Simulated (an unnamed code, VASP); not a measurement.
# Cross-check of Sc2CCl2 between VASP and the unnamed code, part 2 of 2

Wanted: the spread between two codes on one cell, functional and k mesh. The cell is taken from a series of runs on this material, whose earlier steps may have relaxed, scaled, displaced or heated it; both programs get it as it stands.

VASP 6.6.1 and the unnamed code.

So far: Starting point; the unnamed code: G0W0 gap, PBE.

## 3. VASP: G0W0 gap, PBE

Level of this step: G0W0 on PBE; plane waves and PAW (C_GW, Sc_sv_GW, Cl_GW) (VASP).

The same cell, functional and mesh now go to VASP, with its own data sets.

Lines of VASP's logs that name or quote its potential files are left out.

The run reads the wave functions of an earlier VASP run, which isn't shown here.

Input file INCAR:

```
SYSTEM = Sc2CCl2
PREC = Accurate
ENCUT = 440
ISMEAR = 0
SIGMA = 0.01
LREAL = .FALSE.
GGA = PE
NBANDS = 537
LASPH = .TRUE.
ALGO = EVGW0
NELMGW = 1
ENCUTGW = 75
NOMEGA = 64
PRECFOCK = Fast
NBANDSGW = 28
LWAVE = .FALSE.
LCHARG = .FALSE.
```

Input file POSCAR:

```
Sc2CCl2
1.0
    3.4132075338      0.0000000000      0.0000000000
   -1.7066037669      2.9559244326      0.0000000000
    0.0000000000      0.0000000000     34.8000000000
C Sc Cl
1 2 2
Direct
    0.0000000000      0.0000000000      0.5000000000
    0.3333333333      0.6666666667      0.5352282527
    0.6666666667      0.3333333333      0.4647717473
    0.6666666667      0.3333333333      0.5832261674
    0.3333333333      0.6666666667      0.4167738326
```

Input file KPOINTS:

```
Automatic mesh
0
Gamma
6 6 1
0 0 0
```

Potentials, in the order of the species: C_GW, Sc_sv_GW and Cl_GW (PBE family, release 64).

The run is started by

```sh
$ export OMP_NUM_THREADS=3
$ mpirun -np 1 vasp_std
```

Numbers of over 12 decimals in the logs are rounded to 6 here.

The log of the run:

```text
[banner, memory and clock lines left out]
running    1 mpi-ranks, on    1 nodes
 distrk:  each k-point on    1 cores,    1 groups
 distr:  one band on    1 cores,    1 groups
 Offloading initialized ...    1 GPUs detected
 POSCAR found type information on POSCAR C ScCl
 POSCAR found :  3 types and       5 ions
|                                                                             |
|           W    W    AA    RRRRR   N    N  II  N    N   GGGG   !!!           |
|           W    W   A  A   R    R  NN   N  II  NN   N  G    G  !!!           |
|           W    W  A    A  R    R  N N  N  II  N N  N  G       !!!           |
|           W WW W  AAAAAA  RRRRR   N  N N  II  N  N N  G  GGG   !            |
|           WW  WW  A    A  R   R   N   NN  II  N   NN  G    G                |
|           W    W  A    A  R    R  N    N  II  N    N   GGGG   !!!           |
|                                                                             |
|     The default for ENCUTGWSOFT is different in this version of VASP.       |
|     please manually set ENCUTGWSOFT =75 in the INCAR file.                  |
|                                                                             |

 LDA part: xc-table for (Slater+PW92), standard interpolation
 found WAVECAR, reading the header
 POSCAR, INCAR and KPOINTS ok, starting setup
 FFT: planning ... GRIDC
 FFT: planning ... GRID_SOFT
 FFT: planning ... GRID
 reading WAVECAR
 the WAVECAR file was read successfully
 initial charge from wavefunction

 The Fermi energy was updated, please check that it is located mid-gap
 values below the HOMO (VB) or above the LUMO (CB) will cause erroneous energies
 E-fermi :  -2.8294

 calculate exact exchange contribution
 the WAVEDER file was read successfully
|                                                                             |
|           W    W    AA    RRRRR   N    N  II  N    N   GGGG   !!!           |
|           W    W   A  A   R    R  NN   N  II  NN   N  G    G  !!!           |
|           W    W  A    A  R    R  N N  N  II  N N  N  G       !!!           |
|           W WW W  AAAAAA  RRRRR   N  N N  II  N  N N  G  GGG   !            |
|           WW  WW  A    A  R   R   N   NN  II  N   NN  G    G                |
|           W    W  A    A  R    R  N    N  II  N    N   GGGG   !!!           |
|                                                                             |
|     Automatic setting of frequency mesh for GW failed. Frequency mesh       |
|     properly not suitable for determining QP energies. Consider             |
|     increasing number of kpoints.                                           |
|                                                                             |

energies w=
    0.000    0.000    0.536    0.000    1.071    0.000    1.603    0.000
    2.132    0.000    2.657    0.000    3.176    0.000    3.689    0.000
    4.196    0.000    4.696    0.000    5.189    0.000    5.675    0.000
    6.154    0.000    6.628    0.000    7.095    0.000    7.556    0.000
    8.013    0.000    8.466    0.000    8.915    0.000    9.362    0.000
    9.807    0.000   10.252    0.000   10.696    0.000   11.142    0.000
   11.591    0.000   12.042    0.000   12.499    0.000   12.962    0.000
   13.432    0.000   13.911    0.000   14.401    0.000   14.903    0.000
   15.420    0.000   15.954    0.000   16.506    0.000   17.081    0.000
   17.680    0.000   18.308    0.000   18.968    0.000   19.666    0.000
   20.405    0.000   21.193    0.000   22.036    0.000   22.944    0.000
   23.926    0.000   24.994    0.000   26.164    0.000   27.452    0.000
   28.882    0.000   30.480    0.000   32.281    0.000   34.331    0.000
   36.687    0.000   39.427    0.000   42.655    0.000   46.516    0.000
   51.217    0.000   57.066    0.000   64.537    0.000   74.405    0.000
   88.027    0.000  108.015    0.000  140.120    0.000  200.000    0.000
 responsefunction array rank=     559
 LDA part: xc-table for (Slater+PW92), standard interpolation

 allocating  64 responsefunctions rank=   559
 shmem allocating  64 responsefunctions rank=   559
 response function shared by NCSHMEM nodes    1
 Doing            64  frequencies on each core in blocks of            64
NQ=   1    0.0000    0.0000    0.0000,
|.........|.........|.........|.........|.........|.........|.........|.........
 performed        954000 updates of chi_q(r,r)
 total number of BLAS operations       2387.31 Gflops
NQ=   2    0.1667    0.0000    0.0000,
|.........|.........|.........|.........|.........|.........|.........|.........
 performed       2600000 updates of chi_q(r,r)
 total number of BLAS operations       6032.00 Gflops
NQ=   3    0.3333    0.0000    0.0000,
|.........|.........|.........|.........|.........|.........|.........|.........
 performed       4246000 updates of chi_q(r,r)
 total number of BLAS operations       9676.69 Gflops
NQ=   4    0.5000    0.0000    0.0000,
|.........|.........|.........|.........|.........|.........|.........|.........
 performed       5501000 updates of chi_q(r,r)
 total number of BLAS operations      12289.56 Gflops
NQ=   5    0.1667    0.1667    0.0000,
|.........|.........|.........|.........|.........|.........|.........|.........
 performed       7147000 updates of chi_q(r,r)
 total number of BLAS operations      16060.03 Gflops
NQ=   6    0.3333    0.1667    0.0000,
|.........|.........|.........|.........|.........|.........|.........|.........
 performed       8974000 updates of chi_q(r,r)
 total number of BLAS operations      19846.91 Gflops
NQ=   7    0.3333    0.3333    0.0000,
|.........|.........|.........|.........|.........|.........|.........|.........
 performed      10079000 updates of chi_q(r,r)
 total number of BLAS operations      21884.28 Gflops
 resolving degeneracies of screened two electron integrals

 calculate QP shifts <psi_nk| G(iteration)W_0 |psi_nk>: iteration 1
 entering main loop
```

From OUTCAR (step 3):

```text
ion  position               nearest neighbor table
   1  0.000  0.000  0.500-   2 2.32   3 2.32   2 2.32   3 2.32   3 2.32   2 2.32
   2  0.333  0.667  0.535-   1 2.32   1 2.32   1 2.32
   3  0.667  0.333  0.465-   1 2.32   1 2.32   1 2.32
   4  0.667  0.333  0.583-
   5  0.333  0.667  0.417-

  LATTYP: Found a hexagonal cell.
 ALAT       =     3.4132075338
 C/A-ratio  =    10.1956882655

 Subroutine GETGRP returns: Found 12 space group operations
 (whereof 12 operations were pure point group operations)

The static configuration has the point symmetry D_3d.

 Found      7 irreducible k-points:

   k-points           NKPTS =      7   k-points in BZ     NKDIM =     36   number of bands    NBANDS=    537

   dimension x,y,z NGX =    24 NGY =   24 NGZ =  240
   dimension x,y,z NGXF=    48 NGYF=   48 NGZF=  480

   ENCUT  =  440.0 eV  32.34 Ry    5.69 a.u.   5.84  5.84 59.52*2*pi/ulx,y,z

   NELECT =      40.0000    total number of electrons

  energy-cutoff  :      440.00
  volume of cell :      351.10
      direct lattice vectors                 reciprocal lattice vectors
     3.413207534  0.000000000  0.000000000     0.292979548  0.169151821 -0.000000000
    -1.706603767  2.955924433  0.000000000     0.000000000  0.338303642  0.000000000
     0.000000000  0.000000000 34.800000000     0.000000000 -0.000000000  0.028735632

 k-points in reciprocal lattice and weights: Automatic mesh
   0.00000000  0.00000000  0.00000000       0.028
   0.16666667  0.00000000  0.00000000       0.167
   0.33333333  0.00000000  0.00000000       0.167
   0.50000000  0.00000000  0.00000000       0.083
   0.16666667  0.16666667  0.00000000       0.167
   0.33333333  0.16666667  0.00000000       0.333
   0.33333333  0.33333333  0.00000000       0.056

 E-fermi :  -2.8294

 QP shifts <psi_nk| G(iteration)W_0 |psi_nk>: iteration 1
 for sc-GW calculations column KS-energies equals QP-energies in previous step
 and V_xc(KS)=  KS-energies - (<T + V_ion + V_H > + <T+V_H+V_ion>^1  + <V_x>^1)
 k-point   1 :       0.0000    0.0000    0.0000
  band No.  KS-energies  QP-energies   sigma(KS)   V_xc(KS)     V^pw_x(r,r')   Z            occupation Imag(sigma)
    ...
     17      -5.4893      -6.5119     -16.3779     -15.0218     -18.8964       0.7540       2.0000       0.1922
     18      -4.2007      -4.7236     -14.3338     -13.6318     -15.8856       0.7449       2.0000       0.1767
     19      -3.2576      -3.5026     -15.2728     -14.9444     -16.4949       0.7461       2.0000       0.1328
     20      -3.2576      -3.5026     -15.2728     -14.9444     -16.4949       0.7461       2.0000       0.1328
     21      -0.7475       0.8874     -13.7506     -15.9652      -8.6410       0.7382       0.0000      -0.2683
     22      -0.7475       0.8874     -13.7506     -15.9652      -8.6410       0.7382       0.0000      -0.2683
     23      -0.4967       1.1286     -13.6020     -15.8029      -8.5235       0.7385       0.0000      -0.2714
     24       0.6365       2.4978     -15.1322     -17.6577     -10.5010       0.7370       0.0000      -0.2503
    ...

 k-point   2 :       0.1667    0.0000    0.0000
  band No.  KS-energies  QP-energies   sigma(KS)   V_xc(KS)     V^pw_x(r,r')   Z            occupation Imag(sigma)
    ...
     17      -5.6425      -6.6865     -16.3046     -14.9152     -18.8665       0.7514       2.0000       0.1983
     18      -4.1110      -4.5761     -14.5604     -13.9336     -16.1165       0.7419       2.0000       0.1752
     19      -3.9417      -4.2674     -14.6171     -14.1765     -16.0280       0.7392       2.0000       0.1709
     20      -3.4314      -3.6465     -15.1021     -14.8115     -16.3152       0.7403       2.0000       0.1407
     21      -1.2522       0.2384     -13.0924     -15.0739      -8.4528       0.7522       0.0000      -0.2294
     22      -0.3344       1.3366     -14.0603     -16.3460      -8.7468       0.7311       0.0000      -0.3027
     23      -0.2310       1.3834     -13.6902     -15.8816      -8.6617       0.7367       0.0000      -0.2821
     24       0.5163       2.2440     -14.1670     -16.5108      -9.2901       0.7372       0.0000      -0.2825
    ...

 k-point   3 :       0.3333    0.0000    0.0000
  band No.  KS-energies  QP-energies   sigma(KS)   V_xc(KS)     V^pw_x(r,r')   Z            occupation Imag(sigma)
    ...
     17      -5.9311      -7.0189     -16.1760     -14.7264     -18.8193       0.7504       2.0000       0.2102
     18      -4.6993      -5.2345     -14.4687     -13.7424     -16.5100       0.7369       2.0000       0.2327
     19      -4.0457      -4.4408     -14.4425     -13.9068     -15.9791       0.7375       2.0000       0.1791
     20      -3.5434      -3.7722     -15.0449     -14.7350     -16.3932       0.7383       2.0000       0.1511
     21      -2.0668      -0.7241     -12.4585     -14.2118      -8.3320       0.7658       0.0000      -0.1842
     22       0.3999       2.0530     -13.9238     -16.1864      -8.6777       0.7306       0.0000      -0.3233
     23       0.5004       2.2760     -14.7800     -17.2684      -8.9298       0.7136       0.0000      -0.3838
     24       0.7086       2.3118     -13.7541     -15.9584      -8.4633       0.7273       0.0000      -0.3313
    ...

 k-point   4 :       0.5000    0.0000    0.0000
  band No.  KS-energies  QP-energies   sigma(KS)   V_xc(KS)     V^pw_x(r,r')   Z            occupation Imag(sigma)
    ...
     17      -6.0557      -7.1601     -16.1343     -14.6538     -18.8229       0.7460       2.0000       0.2152
     18      -5.0898      -5.7048     -14.4022     -13.5657     -16.6797       0.7352       2.0000       0.2654
     19      -3.9510      -4.3284     -14.3525     -13.8393     -15.9084       0.7354       2.0000       0.1776
     20      -3.5432      -3.7945     -15.0645     -14.7245     -16.4828       0.7394       2.0000       0.1525
     21      -2.4013      -1.1119     -12.2748     -13.9512      -8.3443       0.7692       0.0000      -0.1682
     22       0.6157       2.2470     -13.8114     -16.0510      -8.5508       0.7284       0.0000      -0.3193
     23       1.0327       2.8779     -15.4057     -18.0539      -9.0865       0.6968       0.0000      -0.4534
     24       1.2542       3.2160     -15.7052     -18.4313     -10.4389       0.7196       0.0000      -0.3234
    ...

[... 3 further parts left out ...]
```

## 4. Differences

Known differences besides the potentials themselves: fixed occupations in the unnamed code, narrow Gaussian smearing in VASP; the unnamed code cuts the interaction across the vacuum, VASP repeats the sheet without a dipole correction; the cutoff is 420 eV in the unnamed code and 440 eV in VASP; the unnamed code integrates over frequency by contour deformation, VASP on a grid of NOMEGA points; the unnamed code's G0W0 levels solve the quasiparticle equation, VASP's are linearised. Total energies have different zeros and are not compared.

The two programs side by side:

| quantity | unnamed code | VASP | difference |
| --- | --- | --- | --- |
| G0W0 gap on the mesh (eV) | 1.75 | 2.39 | -0.64 |
| Kohn-Sham gap under it (eV) | 0.86 | 0.86 | 0.00 |

VASP's log warns that its frequency grid doesn't suit quasiparticle energies on this mesh. Where the cell holds vacuum, a pressure given here is an average over it and none of the material.

## 5. What came out

| Property | Result |
| --- | --- |
| difference in G0W0 gap on the mesh (G0W0 gap, PBE) | -0.64 eV |

What this shows: The difference in G0W0 gap on the mesh is -0.64 eV (G0W0 gap, PBE). What causes the difference of the G0W0 gap, PBE pair stays open here. How closely two codes agree says nothing of how well the functional describes the real material.

## Going back to the frequency grid

Before these numbers are used, one warning in the log of VASP's run of step 3 needs an answer:

```text
 -----------------------------------------------------------------------------
|                                                                             |
|           W    W    AA    RRRRR   N    N  II  N    N   GGGG   !!!           |
|           W    W   A  A   R    R  NN   N  II  NN   N  G    G  !!!           |
|           W    W  A    A  R    R  N N  N  II  N N  N  G       !!!           |
|           W WW W  AAAAAA  RRRRR   N  N N  II  N  N N  G  GGG   !            |
|           WW  WW  A    A  R   R   N   NN  II  N   NN  G    G                |
|           W    W  A    A  R    R  N    N  II  N    N   GGGG   !!!           |
|                                                                             |
|     Automatic setting of frequency mesh for GW failed. Frequency mesh       |
|     properly not suitable for determining QP energies. Consider             |
|     increasing number of kpoints.                                           |
|                                                                             |
 -----------------------------------------------------------------------------
```

NOMEGA = 64 has to cover frequencies up to 200 eV, and near 10 eV its points are 0.45 eV apart. Its first step, 0.54 eV, is too large beside a starting gap of 0.86 eV. The warning suggests more k points, but the grid itself can be refined on the same mesh. Unless CSHIFT is set, fewer frequencies also mean a wider broadening of the response, and a wide broadening shifts the quasiparticle levels.

The rerun takes more frequencies, sets the end of the grid's dense part (OMEGAMAX), and fixes CSHIFT so that grid and broadening can be tested one at a time. After a fresh ground state and empty bands, the GW step runs with these changes:

```diff
-NBANDS = 537
+NBANDS = 540
-NOMEGA = 64
+NOMEGA = 384
+MAXMEM = 1400
+OMEGAMAX = 30
+CSHIFT = 0.2
```

MAXMEM only caps each rank's memory. NBANDS is rounded up to a multiple of the ranks. Started by `mpirun -np 30 vasp_std`, it gives these band edges in OUTCAR:

```text
 k-point   1 :       0.0000    0.0000    0.0000
  band No.  KS-energies  QP-energies   sigma(KS)   V_xc(KS)     V^pw_x(r,r')   Z            occupation Imag(sigma)
    ...
     20      -3.2576      -3.4139     -15.1556     -14.9444     -16.4949       0.7397       2.0000       0.0324
    ...
 k-point   4 :       0.5000    0.0000    0.0000
  band No.  KS-energies  QP-energies   sigma(KS)   V_xc(KS)     V^pw_x(r,r')   Z            occupation Imag(sigma)
    ...
     21      -2.4013      -1.2700     -12.4342     -13.9512      -8.3443       0.7458       0.0000      -0.0494
```

All runs of the test:

| run | NOMEGA | OMEGAMAX (eV) | CSHIFT (eV) | spacing near 10 eV (eV) | grid warning | gap (eV) |
| --- | --- | --- | --- | --- | --- | --- |
| first run | 64 | default | default | 0.45 | yes | 2.391 |
| the same again | 64 | default | default | 0.45 | yes | 2.391 |
| test | 192 | 30 | 0.4 | 0.30 | no | 2.222 |
| test | 192 | 30 | 0.2 | 0.30 | no | 2.135 |
| rerun | 384 | 30 | 0.2 | 0.15 | no | 2.144 |
| test | 384 | 30 | 0.1 | 0.15 | no | 2.118 |

Doubling the grid from 192 to 384 points moves the gap by 9 meV, and the warning is gone. Halving the broadening from 0.4 to 0.2 eV moves it by 87 meV, and halving it again by 26 meV. So the frequency integration is still uncertain by about 0.07 eV. The first run was on 1 × NVIDIA H100 80GB HBM3 (shared with other runs) with 1 MPI rank × 3 threads of AMD EPYC 7R13 (Zen 3), shared host. The new runs used another build of VASP 6.6.1, on 30 MPI ranks of AMD EPYC (Zen 4) in a virtual machine, shared host.

The quasiparticle gap on this mesh is 2.14 eV, not 2.39 eV: the first grid put it 0.25 eV (12 %) too high. The GW correction to the starting gap is +1.29 eV in place of +1.53 eV. The smallest direct gap goes from 2.68 to 2.43 eV. Anything else that rests on VASP's first quasiparticle levels still carries the first grid's error. Convergence in the bands, the response cutoff and the k mesh is a separate matter, which this test doesn't settle.

Beside the unnamed code, whose run is unchanged:

| quantity (eV) | unnamed code | VASP, first | VASP, rerun | difference, first | difference, rerun |
| --- | --- | --- | --- | --- | --- |
| G0W0 gap | 1.75 | 2.39 | 2.14 | -0.64 | -0.39 |

The two programs' G0W0 gaps were 0.64 eV apart, and now are 0.39 eV apart. Part of the first difference came from VASP's frequency grid.

[Lines on the potential files, build, host, timing and source positions are cut from VASP's logs without a mark.]

[Logs are printed without paths, hosts, clocks, repeated set-up lines and the standing remarks that a program may print on its own settings, such as how far it seeks lower states.]

[Hosts, paths, dates, database ids (printed as entryN), source tags and the programs' standing remarks are cut or masked in the printed files.]

[VASP runs that did not converge can be left out without a line of their own.]
